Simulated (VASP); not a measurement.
# C (Graphite): convergence with the smearing and PAW data sets, part 3 of 3

Aim: find what the smearing and PAW data sets change for C (Graphite), and what they cost. The atoms are off their equilibrium sites, so that forces can be compared too. The series runs use LDA. The atoms of the start are displaced at random from the sites of a P6_3/mmc cell.

VASP 6.6.1, plane waves and PAW; the level of theory is named at each step.

So far. Step 14 (PAW data sets: minimal 64: C): The series starts at -10.0465 eV an atom and 0.05 GPa, after 12 cycles in 19 s. Step 15 (PAW data sets: recommended 54: C): With 16 valence electrons the pressure is 0.05 GPa, +0.00 GPa from the first of the series, after 12 cycles in 19 s.

The database entry behind the starting cell differs from later determinations by our own check (0.1 to 0.3 % short, probably kX units), so it need not match the best structure at ambient conditions.

**16. PAW data sets: GW 64: C GW**

This step: LDA; plane waves and PAW (C_GW) (VASP 6.6.1).

The input, INCAR:

```
SYSTEM = C
PREC = Accurate
ENCUT = 540
EDIFF = 1E-06
NELM = 100
ISMEAR = -1
SIGMA = 0.05
LREAL = .FALSE.
ALGO = Normal
GGA = CA
NBANDS = 14
LORBIT = 11
LWAVE = .FALSE.
LCHARG = .FALSE.
KPAR = 4
ISIF = 2
```

The input, POSCAR:

```
C
1.0
    2.4560000000      0.0000000000      0.0000000000
   -1.2280000000      2.1269583917      0.0000000000
    0.0000000000      0.0000000000      6.6960000000
C
4
Direct
    0.0025100000     -0.0085620000      0.7507280000
    0.0223810000      0.0096920000      0.2488600000
    0.3287340000      0.6800870000      0.7479790000
    0.6555050000      0.3429460000      0.2445200000
```

The input, KPOINTS:

```
Automatic mesh
0
Gamma
10 10 4
0 0 0
```

PAW data sets: C_GW (PBE family, release 64).

Run with:

```
$ mpirun -np 4 vasp_std
```

What it wrote:

```text
[... set-up lines as in an earlier step ...]
 entering main loop
       N       E                     dE             d eps       ncg     rms          rms(c)
DAV:   1     0.654758222345E+02    0.65476E+02   -0.82663E+03  5728   0.111E+03
DAV:   2    -0.385964041096E+02   -0.10407E+03   -0.92974E+02  8594   0.337E+02
DAV:   3    -0.429418971494E+02   -0.43455E+01   -0.42980E+01  7776   0.584E+01
DAV:   4    -0.430158398482E+02   -0.73943E-01   -0.73842E-01  7314   0.920E+00
[...]
DAV:  10    -0.402639143030E+02   -0.11709E-04   -0.22003E-04  7536   0.138E-01    0.169E-02
DAV:  11    -0.402639124410E+02    0.18620E-05   -0.13665E-05  7428   0.393E-02    0.175E-03
DAV:  12    -0.402639124145E+02    0.26444E-07   -0.31101E-07  5664   0.517E-03
   1 F= -.40263912E+02 E0= -.40263912E+02  d E =-.939218E-06
```

The job ended after 23 s (4 MPI ranks of AMD EPYC 7R43, shared host; peak memory 0.6 GiB).

Parts of OUTCAR (step 16):

```text
  Total        0.4304041     -0.8901474     -0.0921270      0.4527468      0.0350981     -0.1821831
  in kB       19.7144278    -40.7727217     -4.2198280     20.7378256      1.6076514     -8.3447967
  external PRESSURE =      -8.4260406 kB  Pullay stress =       0.0000000 kB

 POSITION                                       TOTAL-FORCE (eV/Angst)
 -----------------------------------------------------------------------------------
     -1.21132      2.10875      5.02687        -2.744354      2.573290     -0.318348
      0.04307      0.02061      1.66637        -4.547263     -0.439244     -0.481166
     -0.02778      1.44652      5.00847         2.745117     -2.576699      0.308299
      1.18878      0.72943      1.63731         4.546500      0.442653      0.491215
 -----------------------------------------------------------------------------------
    total drift:                                0.000013     -0.000067      0.000039

  FREE ENERGIE OF THE ION-ELECTRON SYSTEM (eV)
  ---------------------------------------------------
  free  energy   TOTEN  =       -40.2639124145 eV

  energy  without entropy=      -40.2639114753  energy(sigma->0) =      -40.26391194

[... 1 part as in an earlier step ...]

[... 2 further parts left out ...]
[key lines of the parts left out:]
E-fermi :   4.5238
```

With 16 valence electrons the pressure is -0.84 GPa, -0.89 GPa from the first of the series, after 12 cycles in 23 s.

**17. PAW data sets: hard 64: C h**

This step: LDA; plane waves and PAW (C_h) (VASP 6.6.1).

INCAR: that of step 16 with these lines changed.

```diff
@@ -2,3 +2,3 @@
 PREC = Accurate
-ENCUT = 540
+ENCUT = 970
 EDIFF = 1E-06
```

POSCAR is that of step 16.

KPOINTS is that of step 16.

Potentials, in the order of the species: C_h (PBE family, release 64).

Run with:

```
$ mpirun -np 4 vasp_std
```

What it wrote:

```text
[... set-up lines as in an earlier step ...]
 entering main loop
       N       E                     dE             d eps       ncg     rms          rms(c)
DAV:   1     0.769790390857E+02    0.76979E+02   -0.11471E+04  5712   0.173E+03
DAV:   2    -0.346082246700E+02   -0.11159E+03   -0.99721E+02  8164   0.263E+02
DAV:   3    -0.427270466122E+02   -0.81188E+01   -0.80295E+01  7584   0.744E+01
DAV:   4    -0.428455890563E+02   -0.11854E+00   -0.11843E+00  7292   0.965E+00
[...]
DAV:  10    -0.402293391947E+02   -0.19216E-04   -0.28304E-04  7142   0.124E-01    0.176E-02
DAV:  11    -0.402293374147E+02    0.17800E-05   -0.20407E-05  7328   0.373E-02    0.209E-03
DAV:  12    -0.402293373230E+02    0.91737E-07   -0.59037E-07  5448   0.693E-03
   1 F= -.40229337E+02 E0= -.40229337E+02  d E =-.947250E-06
```

It took 57 s on 4 MPI ranks; peak memory 1.1 GiB.

OUTCAR, selected parts (step 17):

```text
  Total        0.5854585     -0.7543299     -0.0521362      0.4591663      0.0352002     -0.1829986
  in kB       26.8166125    -34.5516762     -2.3880709     21.0318636      1.6123252     -8.3821530
  external PRESSURE =      -3.3743782 kB  Pullay stress =       0.0000000 kB

 POSITION                                       TOTAL-FORCE (eV/Angst)
 -----------------------------------------------------------------------------------
     -1.21132      2.10875      5.02687        -2.755732      2.583042     -0.316905
      0.04307      0.02061      1.66637        -4.565058     -0.442551     -0.478782
     -0.02778      1.44652      5.00847         2.756496     -2.586451      0.306836
      1.18878      0.72943      1.63731         4.564294      0.445960      0.488851
 -----------------------------------------------------------------------------------
    total drift:                                0.000074     -0.000116     -0.000011

  FREE ENERGIE OF THE ION-ELECTRON SYSTEM (eV)
  ---------------------------------------------------
  free  energy   TOTEN  =       -40.2293373230 eV

  energy  without entropy=      -40.2293363757  energy(sigma->0) =      -40.22933685

[... 1 part as in an earlier step ...]

[... 2 further parts left out ...]
[key lines of the parts left out:]
E-fermi :   5.2851
```

With 16 valence electrons the pressure is -0.34 GPa, -0.39 GPa from the first of the series, after 12 cycles in 57 s.

**18. PAW data sets: soft 64: C s**

This step: LDA; plane waves and PAW (C_s) (VASP 6.6.1).

INCAR: that of step 17 with these lines changed.

```diff
@@ -2,3 +2,3 @@
 PREC = Accurate
-ENCUT = 970
+ENCUT = 400
 EDIFF = 1E-06
```

POSCAR is that of step 17.

KPOINTS is that of step 17.

Potentials, in the order of the species: C_s (PBE family, release 64).

Run with:

```
$ mpirun -np 4 vasp_std
```

What it wrote:

```text
[... set-up lines as in an earlier step ...]
 entering main loop
       N       E                     dE             d eps       ncg     rms          rms(c)
DAV:   1     0.117916169378E+03    0.11792E+03   -0.64357E+03  5720   0.908E+02
DAV:   2    -0.339102840907E+02   -0.15183E+03   -0.13291E+03  6360   0.472E+02
DAV:   3    -0.426630687158E+02   -0.87528E+01   -0.85662E+01  8204   0.973E+01
DAV:   4    -0.429014020645E+02   -0.23833E+00   -0.23778E+00  7744   0.168E+01
[...]
DAV:  11    -0.400693584748E+02    0.12042E-04   -0.35768E-05  8892   0.601E-02    0.261E-02
DAV:  12    -0.400693572321E+02    0.12428E-05   -0.67582E-06  9004   0.285E-02    0.167E-02
DAV:  13    -0.400693572700E+02   -0.37987E-07   -0.10232E-07  5424   0.384E-03
   1 F= -.40069357E+02 E0= -.40069357E+02  d E =-.927503E-06
```

The job ended after 13 s (4 MPI ranks; peak memory 0.46 GiB; 51 s of CPU time).

OUTCAR, selected parts (step 18):

```text
  Total        1.4011799     -0.1532096     -0.0782206      0.5189892      0.0352328     -0.1891828
  in kB       64.1802929     -7.0176829     -3.5828505     23.7720198      1.6138216     -8.6654166
  external PRESSURE =      17.8599198 kB  Pullay stress =       0.0000000 kB

 POSITION                                       TOTAL-FORCE (eV/Angst)
 -----------------------------------------------------------------------------------
     -1.21132      2.10875      5.02687        -2.860565      2.660688     -0.314040
      0.04307      0.02061      1.66637        -4.706798     -0.491050     -0.473931
     -0.02778      1.44652      5.00847         2.861395     -2.664194      0.303942
      1.18878      0.72943      1.63731         4.705969      0.494556      0.484029
 -----------------------------------------------------------------------------------
    total drift:                               -0.000178     -0.000237      0.000018

  FREE ENERGIE OF THE ION-ELECTRON SYSTEM (eV)
  ---------------------------------------------------
  free  energy   TOTEN  =       -40.0693572700 eV

  energy  without entropy=      -40.0693563425  energy(sigma->0) =      -40.06935681

[... 1 part as in an earlier step ...]

[... 2 further parts left out ...]
[key lines of the parts left out:]
E-fermi :   5.4760
```

With 16 valence electrons the pressure is 1.79 GPa, +1.74 GPa from the first of the series, after 13 cycles in 13 s.

**19. The PAW data sets series as a table**

This step: convergence of LDA results with the datasets; plane waves and PAW (VASP 6.6.1).

No new run; the numbers come from the runs before.

Differences are taken from the run with minimal 64: C. Results of the series, by row:

```tsv
setting	status	pressure (GPa)	largest force difference (meV/Å)	gap (eV)	SCF cycles	wall time (s)
minimal 64: C, 520 eV	converged	0.04866	0	1.057	12	19.2
recommended 54: C, 520 eV	converged	0.04866	0	1.057	12	19
gw 64: C_GW, 540 eV	converged	-0.8426	11.64	1.058	12	23
hard 64: C_h, 970 eV	converged	-0.3374	6.322	1.057	12	57
soft 64: C_s, 400 eV	converged	1.786	148	1.061	13	13.4
```

**20. Summary of results**

```json
{
 "spread of the pressure over the smearing": "0.473 GPa",
 "spread of the energy over the smearing": "10.3 meV/atom",
 "spread of the pressure over the PAW data sets": "2.63 GPa"
}
```

In words: The usual rule keeps the entropy term T·S under 1 meV an atom, which holds up to a width of 0.1 eV for Fermi-Dirac and 0.2 eV for first-order Methfessel-Paxton. Farthest in energy from the narrowest smearing lies ISMEAR = -1, SIGMA = 0.5 (+10.3 meV an atom, +0.47 GPa, 125.0 meV/Å in forces). Methfessel-Paxton smearing is made for metals and can give negative occupations at band edges. The choice of data set moves the pressure between -0.84 GPa (gw 64: C_GW) and 1.79 GPa (soft 64: C_s); the cutoffs differ too (400, 520, 540 and 970 eV). Data sets differ in their zero of energy, so energies are not compared.

**Rerun: a gap that belongs to the k points**

The gap of the single point in step 16 is read on a 10×10×4 mesh. That only samples the bands. Where the band edges lie between the points the gap comes out too wide, and bands that touch or cross can seem to have a gap. VASP doesn't warn of that.

Below, "first run" is the single point in step 16. The reruns are single points on the cell at which that run ended, with a narrow smearing, on meshes that are multiples of six and so hold the zone's halves and thirds. KPOINTS_OPT then adds 5×5×5 grids round the band edges found so far. The grids follow the edges, and get three times finer whenever they enclose them. Changes from the first run's INCAR to the rerun's:

```diff
-ISMEAR = -1
+ISMEAR = 0
-SIGMA = 0.05
+SIGMA = 0.01
-KPAR = 4
+KPAR = 2
```

The rerun's KPOINTS:

```
Automatic mesh
0
Gamma
30 30 12
0 0 0
```

KPAR sets how the ranks divide the work, and VASP may round the number of bands up to suit it. The runs side by side ("none" means an overlap, or a gap under 0.02 eV):

| run | k mesh | extra k points | gap (eV) | wall time |
| --- | --- | --- | --- | --- |
| first run | 10×10×4 | 0 | 1.058 | 23 s on 4 ranks |
| the same again | 10×10×4 | 0 | 1.058 | 20 s on 4 ranks |
| test | 18×18×6 | 0 | 0.503 | 66 s on 4 ranks |
| test | 30×30×12 | 0 | 0.133 | 6.7 min on 4 ranks |
| test | 30×30×12 | 250 | 0.133 | 7.7 min on 4 ranks |
| test | 30×30×12 | 375 | 0.068 | 12 min on 4 ranks |
| test | 30×30×12 | 125 | 0.059 | 6.7 min on 4 ranks |
| test | 30×30×12 | 250 | 0.053 | 13 min on 4 ranks |
| test | 30×30×12 | 375 | 0.052 | 7.9 min on 4 ranks |
| test | 30×30×12 | 375 | 0.052 | 7.7 min on 4 ranks |
| rerun | 30×30×12 | 375 | none | 6.9 min on 4 ranks |

The first run was on 4 MPI ranks of AMD EPYC 7R43 (Zen 3), shared host. The later ones used another build of VASP 6.6.1, on AMD EPYC (Zen 3 and Zen 4) in virtual machines on shared hosts, so their times compare only roughly.

The gap of 1.058 eV came from the sampling. With LDA, this cell of C has none above 0.02 eV: its bands overlap, touch or nearly touch, so at this level it is a metal or semimetal for practical purposes. Where the text above gives it a gap or calls it not metallic, that holds for the sampled points alone. Any other gap in this study is an upper bound in the same way, and wasn't redone in this section.

[Lines on the potential files, build, host, timing and source positions are cut from VASP's logs without a mark.]

[Logs are printed without paths, hosts, clocks, repeated set-up lines and the standing remarks that a program may print on its own settings, such as how far it seeks lower states.]

[Hosts, paths, dates, database ids (printed as entryN), source tags and the programs' standing remarks are cut or masked in the printed files.]

[In band tables of VASP the shares of atoms and orbitals are scaled to a sum of 1 inside the atoms' spheres.]
